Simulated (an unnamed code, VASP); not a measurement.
# MoS2 in two plane-wave programs, part 2 of 2

One calculation is typed for both programs; each brings its own data sets. How far apart do they land? The cell is taken from a series of runs on this material, whose earlier steps may have relaxed, scaled, displaced or heated it; both programs get it as it stands.

VASP 6.6.1 and the unnamed code.

So far: Starting point; the unnamed code: zone-centre phonons, PBEsol.

## 3. VASP: zone-centre phonons, PBEsol

Level of this step: PBEsol, no spin polarisation; plane waves and PAW (Mo_sv, S) (VASP).

The same cell, functional, mesh and smearing now go to VASP, with its own data sets.

Lines of VASP's logs that name or quote its potential files are left out.

File INCAR:

```
SYSTEM = MoS2
PREC = Accurate
ENCUT = 500
EDIFF = 1E-08
NELM = 120
ISMEAR = 1
SIGMA = 0.2
LREAL = .FALSE.
ALGO = Normal
GGA = PS
NBANDS = 19
LASPH = .TRUE.
LORBIT = 11
LWAVE = .FALSE.
LCHARG = .FALSE.
ISIF = 2
LDIPOL = .TRUE.
IDIPOL = 3
DIPOL = 0.5 0.5 0.339
LVHAR = .TRUE.
IBRION = 8
GGA_COMPAT = .FALSE.
NELMDL = -8
KPAR = 2
```

File POSCAR:

```
MoS2
1.0
    3.2676415726      0.0000000000      0.0000000000
   -1.6338207863      2.8298606123      0.0000000000
    0.0000000000      0.0000000000     29.5040000000
Mo S
1 2
Direct
    0.0000000000      0.0000000000      0.3389370933
    0.3333333333      0.6666666667      0.3904598853
    0.6666666667      0.3333333333      0.2874143013
```

File KPOINTS:

```
Automatic mesh
0
Gamma
15 15 1
0 0 0
```

The projector-augmented-wave data sets are Mo_sv and S (PBE family, release 64).

Launch:

```bash
$ mpirun -np 2 vasp_std
```

Numbers of over 12 decimals in the logs are rounded to 6 here.

Log:

```text
[banner, memory and clock lines left out]
running    2 mpi-ranks, on    1 nodes
 distrk:  each k-point on    1 cores,    2 groups
 distr:  one band on    1 cores,    1 groups

 POSCAR found type information on POSCAR MoS
 POSCAR found :  2 types and       3 ions
|                                                                             |
|               ----> ADVICE to this user running VASP <----                  |
|                                                                             |
|     You enforced a specific xc type in the INCAR file but a different       |
|     [... a line on the potential file left out ...]
|     I HOPE YOU KNOW WHAT YOU ARE DOING!                                     |
|                                                                             |

 LDA part: xc-table for (Slater+PW92), standard interpolation
 POSCAR, INCAR and KPOINTS ok, starting setup
 FFT: planning ... GRIDC
 FFT: planning ... GRID_SOFT
 FFT: planning ... GRID
 WAVECAR not read
 entering main loop
       N       E                     dE             d eps       ncg     rms          rms(c)
DAV:   1     0.146337063748E+03    0.14634E+03   -0.12562E+04  1458   0.990E+02
DAV:   2    -0.104766380204E+02   -0.15681E+03   -0.15424E+03  1433   0.213E+02
DAV:   3    -0.239713325204E+02   -0.13495E+02   -0.13350E+02  1408   0.565E+01
DAV:   4    -0.241891258620E+02   -0.21779E+00   -0.21566E+00  1393   0.757E+00
DAV:   5    -0.241934494877E+02   -0.43236E-02   -0.43171E-02  1406   0.107E+00
DAV:   6    -0.241935834719E+02   -0.13398E-03   -0.13398E-03  1403   0.178E-01
DAV:   7    -0.241935899399E+02   -0.64680E-05   -0.64678E-05  1420   0.352E-02
DAV:   8    -0.241935902888E+02   -0.34889E-06   -0.34876E-06  1430   0.762E-03    0.229E+01
DAV:   9    -0.230323531482E+02    0.11612E+01   -0.15904E+01  1053   0.223E+01    0.921E+00
DAV:  10    -0.228659122826E+02    0.16644E+00   -0.10078E+01  1087   0.165E+01    0.636E+00
DAV:  11    -0.224698741012E+02    0.39604E+00   -0.19655E+00  1079   0.779E+00    0.160E+00
DAV:  12    -0.224751219318E+02   -0.52478E-02   -0.88077E-02  1311   0.170E+00    0.937E-01
DAV:  13    -0.224675737658E+02    0.75482E-02   -0.51193E-02  1159   0.128E+00    0.140E-01
DAV:  14    -0.224671106261E+02    0.46314E-03   -0.19962E-03  1165   0.281E-01    0.691E-02
[...]
DAV:  23    -0.224674476399E+02   -0.13318E-04   -0.51978E-07  1127   0.217E-03    0.902E-04
DAV:  24    -0.224674502866E+02   -0.26467E-05   -0.48516E-08  1172   0.735E-04    0.573E-04
DAV:  25    -0.224674538999E+02   -0.36132E-05   -0.97018E-08  1087   0.740E-04    0.327E-04
DAV:  26    -0.224674545231E+02   -0.62319E-06   -0.68794E-09  1109   0.263E-04    0.234E-04
DAV:  27    -0.224674549067E+02   -0.38363E-06   -0.17982E-09   944   0.148E-04    0.564E-05
DAV:  28    -0.224674549947E+02   -0.88045E-07    0.30925E-10   864   0.737E-05    0.648E-05
DAV:  29    -0.224674550393E+02   -0.44570E-07    0.55185E-10   810   0.537E-05    0.102E-05
DAV:  30    -0.224674550429E+02   -0.36312E-08    0.76743E-10   693   0.208E-05
   1 F= -.22467455E+02 E0= -.22469113E+02  d E =0.497524E-02
 Linear response reoptimize wavefunctions to high precision
DAV:   1    -0.224674550455E+02   -0.25689E-08    0.75908E-10   791   0.171E-05
DAV:   2    -0.224674550455E+02   -0.38199E-10    0.79319E-10   702   0.484E-06
 Linear response DOF=           4
 Linear response progress:
  Degree of freedom:   1/  4
       N       E                     dE             d eps       ncg     rms          rms(c)
RMM:   1    -0.781012285174E+00   -0.78101E+00    0.35177E+00  2642   0.204E+01
RMM:   2    -0.577179236571E+00    0.20383E+00   -0.28214E-01  3668   0.364E+00    0.135E-01
RMM:   3    -0.576902964507E+00    0.27627E-03   -0.58803E-03  4836   0.495E-01    0.716E-02
[... 9 lines left out ...]
RMM:  13    -0.575872589016E+00   -0.22328E-06   -0.47556E-07  5448   0.153E-04    0.359E-06
RMM:  14    -0.575872647422E+00   -0.58406E-07   -0.39613E-07  5775   0.936E-05    0.292E-06
RMM:  15    -0.575872663726E+00   -0.16303E-07   -0.11740E-07  5681   0.599E-05    0.301E-06
RMM:  16    -0.575872782340E+00   -0.11861E-06   -0.78376E-08  5180   0.459E-05    0.865E-07
RMM:  17    -0.575872785707E+00   -0.33679E-08   -0.36803E-08  5710   0.305E-05    0.589E-07
 first order change of Fermi-energy   0.15566E-02
 force on displaced ion       1 direction 1 :  -6.294   0.000   0.000
 Linear response progress:
  Degree of freedom:   2/  4
       N       E                     dE             d eps       ncg     rms          rms(c)
RMM:   1    -0.905620861346E+00   -0.90562E+00    0.42177E+00  1288   0.203E+01
RMM:   2    -0.736617200253E+00    0.16900E+00   -0.27600E-01  1680   0.346E+00    0.524E-01
RMM:   3    -0.714721152007E+00    0.21896E-01   -0.96588E-02  1957   0.114E+00    0.356E-01
RMM:   4    -0.707242061342E+00    0.74791E-02   -0.65587E-03  1780   0.388E-01    0.129E-01
RMM:   5    -0.706846510867E+00    0.39555E-03   -0.15157E-03  1926   0.156E-01    0.856E-02
RMM:   6    -0.707171608629E+00   -0.32510E-03   -0.20430E-04  2060   0.613E-02    0.320E-02
RMM:   7    -0.707386256177E+00   -0.21465E-03   -0.73056E-05  1946   0.357E-02    0.109E-02
RMM:   8    -0.707439888986E+00   -0.53633E-04   -0.79676E-06  2100   0.130E-02    0.766E-03
RMM:   9    -0.707719416178E+00   -0.27953E-03   -0.24958E-05  1774   0.171E-02    0.349E-03
RMM:  10    -0.707749394492E+00   -0.29978E-04   -0.14338E-06  2049   0.558E-03    0.255E-03
RMM:  11    -0.707831992231E+00   -0.82598E-04   -0.71689E-06  1909   0.696E-03    0.254E-03
RMM:  12    -0.707859000472E+00   -0.27008E-04    0.75077E-07  1991   0.249E-03    0.114E-03
RMM:  13    -0.707866397144E+00   -0.73967E-05   -0.13272E-06  1928   0.312E-03    0.690E-04
RMM:  14    -0.707864382886E+00    0.20143E-05   -0.59505E-07  2080   0.750E-04    0.393E-04
[...]
RMM:  20    -0.707837171716E+00    0.33625E-07   -0.15952E-08  2006   0.471E-05    0.477E-06
RMM:  21    -0.707837140374E+00    0.31341E-07   -0.12294E-08  1920   0.515E-05    0.543E-06
RMM:  22    -0.707837340480E+00   -0.20011E-06    0.35789E-09  1935   0.341E-05    0.206E-06
RMM:  23    -0.707837702836E+00   -0.36236E-06    0.37864E-09  1908   0.307E-05    0.408E-06
RMM:  24    -0.707837931248E+00   -0.22841E-06    0.48527E-09  1881   0.261E-05    0.900E-07
RMM:  25    -0.707838035939E+00   -0.10469E-06    0.33755E-09  1833   0.238E-05    0.568E-07
RMM:  26    -0.707838063797E+00   -0.27858E-07    0.66034E-09  1802   0.225E-05    0.249E-07
RMM:  27    -0.707838066620E+00   -0.28225E-08    0.86101E-09  1433   0.208E-05    0.969E-08
 first order change of Fermi-energy   0.21491E+00
 force on displaced ion       1 direction 3 :  -0.000  -0.000 -52.646
 Linear response progress:
  Degree of freedom:   3/  4
       N       E                     dE             d eps       ncg     rms          rms(c)
RMM:   1    -0.107645191607E+00   -0.10765E+00   -0.12626E-01 10695   0.177E+00
RMM:   2    -0.935647593506E-01    0.14080E-01   -0.12791E-02  7227   0.566E-01    0.123E-01
RMM:   3    -0.939851519171E-01   -0.42039E-03   -0.62338E-04  7081   0.129E-01    0.679E-02
RMM:   4    -0.942811383986E-01   -0.29599E-03   -0.11019E-04  7420   0.553E-02    0.136E-02
RMM:   5    -0.942647524238E-01    0.16386E-04   -0.37592E-06  7741   0.129E-02    0.596E-03
RMM:   6    -0.942455126909E-01    0.19240E-04    0.32674E-07  7591   0.432E-03    0.226E-03
RMM:   7    -0.942566260553E-01   -0.11113E-04   -0.20395E-08  7167   0.183E-03    0.724E-04
RMM:   8    -0.942570475829E-01   -0.42153E-06    0.34511E-07  7565   0.627E-04    0.281E-04
RMM:   9    -0.942565206873E-01    0.52690E-06    0.47184E-08  8124   0.176E-04    0.111E-04
RMM:  10    -0.942561392470E-01    0.38144E-06    0.58830E-09  7596   0.839E-05    0.155E-05
RMM:  11    -0.942561880722E-01   -0.48825E-07   -0.29485E-08  8380   0.388E-05    0.488E-06
RMM:  12    -0.942562029167E-01   -0.14845E-07    0.90466E-09  8107   0.216E-05    0.260E-06
RMM:  13    -0.942562068525E-01   -0.39357E-08    0.97993E-09  7608   0.187E-05    0.913E-07
 first order change of Fermi-energy   0.18555E-03
 force on displaced ion       2 direction 1 :  -5.520  -0.006  -0.003
 Linear response progress:
  Degree of freedom:   4/  4
       N       E                     dE             d eps       ncg     rms          rms(c)
RMM:   1    -0.201372852331E+00   -0.20137E+00   -0.27493E-01  2653   0.223E+00
RMM:   2    -0.148677830874E+00    0.52695E-01   -0.22845E-02  1732   0.785E-01    0.386E-01
RMM:   3    -0.145018795145E+00    0.36590E-02   -0.18766E-02  1774   0.459E-01    0.287E-01
RMM:   4    -0.143557826369E+00    0.14610E-02   -0.15695E-03  1569   0.180E-01    0.138E-01
RMM:   5    -0.143763330090E+00   -0.20550E-03   -0.25586E-04  1628   0.789E-02    0.619E-02
RMM:   6    -0.143923381205E+00   -0.16005E-03   -0.83499E-05  1628   0.525E-02    0.242E-02
RMM:   7    -0.143983389238E+00   -0.60008E-04   -0.13014E-05  1654   0.231E-02    0.101E-02
RMM:   8    -0.144079510721E+00   -0.96121E-04   -0.39888E-06  1805   0.948E-03    0.275E-03
RMM:   9    -0.144100274325E+00   -0.20764E-04   -0.53460E-07  1715   0.255E-03    0.184E-03
RMM:  10    -0.144166391388E+00   -0.66117E-04   -0.22734E-06  1692   0.423E-03    0.849E-04
RMM:  11    -0.144185170543E+00   -0.18779E-04   -0.64188E-07  1719   0.178E-03    0.579E-04
RMM:  12    -0.144200127079E+00   -0.14957E-04   -0.95644E-07  1783   0.171E-03    0.273E-04
RMM:  13    -0.144198867066E+00    0.12600E-05   -0.45190E-07  1798   0.708E-04    0.178E-04
RMM:  14    -0.144200643717E+00   -0.17767E-05   -0.74028E-07  1877   0.822E-04    0.754E-05
[...]
RMM:  19    -0.144194545217E+00    0.19353E-06    0.24603E-08  1782   0.434E-05    0.321E-06
RMM:  20    -0.144194496905E+00    0.48312E-07    0.24957E-08  1724   0.345E-05    0.122E-06
RMM:  21    -0.144194534865E+00   -0.37960E-07    0.70663E-09  1661   0.261E-05    0.856E-07
RMM:  22    -0.144194600703E+00   -0.65838E-07   -0.45259E-09  1586   0.229E-05    0.966E-07
RMM:  23    -0.144194677539E+00   -0.76836E-07    0.20781E-08  1610   0.212E-05    0.448E-07
RMM:  24    -0.144194726737E+00   -0.49198E-07    0.75660E-11  1598   0.211E-05    0.209E-07
RMM:  25    -0.144194737902E+00   -0.11165E-07    0.15682E-08  1204   0.196E-05    0.102E-07
RMM:  26    -0.144194737897E+00    0.50064E-11    0.11231E-08  1216   0.197E-05    0.970E-08
 first order change of Fermi-energy  -0.68230E-02
 force on displaced ion       2 direction 3 :  -0.000   0.000  -6.220
 Linear response finished
```

OUTCAR, selected parts (step 3):

```text
ion  position               nearest neighbor table
   1  0.000  0.000  0.339-   2 2.42   3 2.42   2 2.42   3 2.42   3 2.42   2 2.42
   2  0.333  0.667  0.390-   1 2.42   1 2.42   1 2.42
   3  0.667  0.333  0.287-   1 2.42   1 2.42   1 2.42

  LATTYP: Found a hexagonal cell.
 ALAT       =     3.2676415726
 C/A-ratio  =     9.0291420722

 Subroutine GETGRP returns: Found 12 space group operations
 (whereof  6 operations were pure point group operations)

The static configuration has the point symmetry C_3v.
 The point group associated with its full space group is D_3d.

 Found     27 irreducible k-points:

   k-points           NKPTS =     27   k-points in BZ     NKDIM =     27   number of bands    NBANDS=     19

   dimension x,y,z NGX =    24 NGY =   24 NGZ =  216
   dimension x,y,z NGXF=    48 NGYF=   48 NGZF=  432

   ENCUT  =  500.0 eV  36.75 Ry    6.06 a.u.   5.96  5.96 53.79*2*pi/ulx,y,z

   NELECT =      26.0000    total number of electrons

 k-points in reciprocal lattice and weights: Automatic mesh
   0.00000000  0.00000000  0.00000000       0.004
   0.06666667 -0.00000000  0.00000000       0.027
   0.13333333  0.00000000  0.00000000       0.027
   0.20000000 -0.00000000  0.00000000       0.027
   0.26666667  0.00000000  0.00000000       0.027
   0.33333333 -0.00000000  0.00000000       0.027
   0.40000000  0.00000000  0.00000000       0.027
   0.46666667 -0.00000000  0.00000000       0.027
   0.06666667  0.06666667  0.00000000       0.027
[...]
0.33333333  0.26666667  0.00000000       0.053
   0.33333333  0.33333333  0.00000000       0.009

 dipolmoment           0.000000      0.000000      0.000000 electrons x Angstroem

 average (electrostatic) potential at core
       1 -84.9843       2 -94.6842       3 -94.6842

  Total       -2.1843250     -2.1843250     -0.0019005      0.0000000      0.0000000      0.0000000
  in kB      -12.8276613    -12.8276613     -0.0111610      0.0000000      0.0000000      0.0000000
  external PRESSURE =      -8.5554945 kB  Pullay stress =       0.0000000 kB

  energy-cutoff  :      500.00
  volume of cell :      272.82
      direct lattice vectors                 reciprocal lattice vectors
     3.267641573  0.000000000  0.000000000     0.306031117  0.176687148  0.000000000
    -1.633820786  2.829860612  0.000000000     0.000000000  0.353374295  0.000000000
     0.000000000  0.000000000 29.504000000     0.000000000  0.000000000  0.033893709

 POSITION                                       TOTAL-FORCE (eV/Angst)
 -----------------------------------------------------------------------------------
      0.00000      0.00000     10.00000        -0.000000     -0.000000     -0.000000
     -0.00000      1.88657     11.52013        -0.000000      0.000000      0.006813
      1.63382      0.94329      8.47987         0.000000     -0.000000     -0.006813
 -----------------------------------------------------------------------------------
    total drift:                               -0.000000     -0.000000      0.000021

 Eigenvectors and eigenvalues of the dynamical matrix
 ----------------------------------------------------

   1 f  =   12.828293 THz    80.602539 2PiTHz  427.905780 cm-1    53.053531 meV
             X         Y         Z           dx          dy          dz
      0.000000  0.000000 10.000000     0.000000   -0.000000    0.925824
     -0.000000  1.886574 11.520128     0.000000   -0.000000   -0.267255
      1.633821  0.943287  8.479872    -0.000000    0.000000   -0.267255

   2 f  =   10.628921 THz    66.783482 2PiTHz  354.542651 cm-1    43.957667 meV
             X         Y         Z           dx          dy          dz
      0.000000  0.000000 10.000000     0.000000   -0.000000    0.000000
     -0.000000  1.886574 11.520128     0.000000   -0.000000   -0.707107
      1.633821  0.943287  8.479872    -0.000000    0.000000    0.707107

   3 f  =    7.764669 THz    48.786853 2PiTHz  259.001473 cm-1    32.112076 meV
             X         Y         Z           dx          dy          dz
      0.000000  0.000000 10.000000    -0.000000   -0.000000   -0.000000
     -0.000000  1.886574 11.520128     0.707107    0.000009    0.000000
      1.633821  0.943287  8.479872    -0.707107   -0.000009   -0.000000

   4 f  =    7.764669 THz    48.786853 2PiTHz  259.001473 cm-1    32.112076 meV
             X         Y         Z           dx          dy          dz
      0.000000  0.000000 10.000000    -0.000000    0.000000   -0.000000
     -0.000000  1.886574 11.520128     0.000009   -0.707107    0.000000
      1.633821  0.943287  8.479872    -0.000009    0.707107    0.000000

   5 f  =    6.315072 THz    39.678766 2PiTHz  210.648122 cm-1    26.117027 meV
             X         Y         Z           dx          dy          dz
      0.000000  0.000000 10.000000     0.634058    0.000002   -0.000000
     -0.000000  1.886574 11.520128    -0.546795   -0.000002    0.000000
      1.633821  0.943287  8.479872    -0.546795   -0.000002   -0.000000

   6 f  =    6.315072 THz    39.678766 2PiTHz  210.648122 cm-1    26.117027 meV
             X         Y         Z           dx          dy          dz
      0.000000  0.000000 10.000000    -0.000002    0.634058    0.000000
     -0.000000  1.886574 11.520128     0.000002   -0.546795   -0.000000
      1.633821  0.943287  8.479872     0.000002   -0.546795   -0.000000

   7 f/i=    0.008920 THz     0.056047 2PiTHz    0.297542 cm-1     0.036890 meV
             X         Y         Z           dx          dy          dz
      0.000000  0.000000 10.000000     0.696208    0.336548    0.000000
     -0.000000  1.886574 11.520128     0.403658    0.195129    0.000000
      1.633821  0.943287  8.479872     0.403658    0.195129    0.000000

   8 f/i=    0.008920 THz     0.056047 2PiTHz    0.297542 cm-1     0.036890 meV
             X         Y         Z           dx          dy          dz
      0.000000  0.000000 10.000000    -0.336548    0.696208   -0.000000
     -0.000000  1.886574 11.520128    -0.195129    0.403658   -0.000000
      1.633821  0.943287  8.479872    -0.195129    0.403658    0.000000

   9 f/i=    6.972071 THz    43.806812 2PiTHz  232.563242 cm-1    28.834154 meV
             X         Y         Z           dx          dy          dz
      0.000000  0.000000 10.000000     0.000000    0.000000   -0.377955
     -0.000000  1.886574 11.520128     0.000000    0.000000   -0.654656
      1.633821  0.943287  8.479872     0.000000    0.000000   -0.654656

 ELASTIC MODULI CONTR FROM IONIC RELAXATION (kBar)
 Direction    XX          YY          ZZ          XY          YZ          ZX
 --------------------------------------------------------------------------------
 XX        -165.6019   -106.5040   -239.7788      0.0000     83.3646     -0.0000
 YY        -106.5040   -165.6019   -239.7788      0.0000    -83.3646     -0.0000
 ZZ        -239.7788   -239.7788   -422.5844      0.0000      0.0000     -0.0000
 XY           0.0000      0.0000      0.0000    -29.5490      0.0000     72.9082
 YZ          83.3646    -83.3646      0.0000      0.0000   -235.1911     -0.0000
 ZX          -0.0000     -0.0000     -0.0000     72.9082     -0.0000   -179.8917
 --------------------------------------------------------------------------------

 vacuum level on the upper side and lower side of the slab         2.513         2.513
```

This run has no spin polarisation, so a moment on Mo, if there is one, isn't seen. Energies printed during the response cycles are not total energies of the cell. The PAW data sets were made with PBE, which is usual practice but a small mismatch for other functionals.

## 4. Comparison

Known differences besides the potentials themselves: the unnamed code cuts the interaction across the vacuum, VASP repeats the sheet with a dipole correction (LDIPOL); the cutoff is 420 eV in the unnamed code and 500 eV in VASP; the unnamed code makes its cores anew for this functional, VASP keeps those of its PBE data sets. Total energies have different zeros and are not compared.

Compared:

```csv
quantity,unnamed code,VASP,difference
frequency 1 of the sorted lists (cm⁻¹),0.0,-232.6,+232.6
```

That frequency is where the two lists differ most. Here are all the zone-centre modes by rising frequency (cm⁻¹; imaginary ones negative). Three are rigid translations and should lie at zero:

```csv
program,modes
unnamed code,"0.0, 0.0, 0.0, 210.1, 210.1, 259.3, 259.3, 353.9, 391.8"
VASP,"-232.6, -0.3, -0.3, 210.6, 210.6, 259.0, 259.0, 354.5, 427.9"
```

Not compared: the zone-centre modes one by one (VASP has an acoustic mode far from zero). Where the cell holds vacuum, a pressure given here is an average over it and none of the material.

## 5. Outcome

```
difference in frequency 1 of the sorted lists (zone-centre phonons, PBEsol) : 233 cm⁻¹
```

The difference in frequency 1 of the sorted lists is 233 cm⁻¹ (zone-centre phonons, PBEsol). What causes the difference of the zone-centre phonons, PBEsol pair stays open here. How closely two codes agree says nothing of how well the functional describes the real material.

## A fault in the set-up: the dipole correction in a response run

The input of VASP's phonon run in step 3 combines linear response (IBRION = 8) with the dipole correction (LDIPOL). VASP doesn't warn of that, but in this version the combination can spoil the modes that move atoms along the normal. The modes show it: a free slab can be moved in any direction at no cost, so three of them must be zero, yet only two lie within 10 cm⁻¹ of zero.

The rerun leaves the dipole correction out. Changes to INCAR:

```diff
-LDIPOL = .TRUE.
-IDIPOL = 3
-DIPOL = 0.5 0.5 0.339
-LVHAR = .TRUE.
-KPAR = 2
+KPAR = 4
```

KPAR shares the k points among the ranks. The runs of the test:

| run | LDIPOL |
| --- | --- |
| first run | on |
| rerun | off |
| finite displacements | on |

The modes in cm⁻¹, with imaginary ones negative and each column sorted, so that a row need not be the same vibration throughout:

| no. | first run | rerun | finite displacements | unnamed code, unchanged |
| --- | --- | --- | --- | --- |
| 1 | -232.6 | -0.3 | -0.1 | 0.0 |
| 2 | -0.3 | -0.3 | -0.1 | 0.0 |
| 3 | -0.3 | -0.2 | 0.0 | 0.0 |
| 4 | 210.6 | 210.6 | 210.0 | 210.1 |
| 5 | 210.6 | 210.6 | 210.0 | 210.1 |
| 6 | 259.0 | 259.0 | 258.9 | 259.3 |
| 7 | 259.0 | 259.0 | 258.9 | 259.3 |
| 8 | 354.5 | 354.3 | 353.9 | 353.9 |
| 9 | 427.9 | 392.1 | 392.1 | 391.8 |

Finite displacements (IBRION = 6) are an independent check, and do work with the dipole correction. Row by row, the rerun and that check differ by at most 0.7 cm⁻¹. Differences are taken before rounding. The first run was on 2 MPI ranks of Intel Xeon Platinum 8488C (Sapphire Rapids), shared host. The new runs used another build of VASP 6.6.1, on 4 MPI ranks of AMD EPYC (Zen 3) in a virtual machine, shared host.

Row by row, the first run and the rerun differ most at no. 1 (-232.6 against -0.3 cm⁻¹) and no. 9 (427.9 against 392.1 cm⁻¹). Row by row, the rerun and the unnamed code differ by at most 0.6 cm⁻¹. The new values replace the first ones. The other numbers above are still those of the first settings.

[Lines on the potential files, build, host, timing and source positions are cut from VASP's logs without a mark.]

[Logs are printed without paths, hosts, clocks, repeated set-up lines and the standing remarks that a program may print on its own settings, such as how far it seeks lower states.]

[Hosts, paths, dates, database ids (printed as entryN), source tags and the programs' standing remarks are cut or masked in the printed files.]

[VASP runs that did not converge can be left out without a line of their own.]
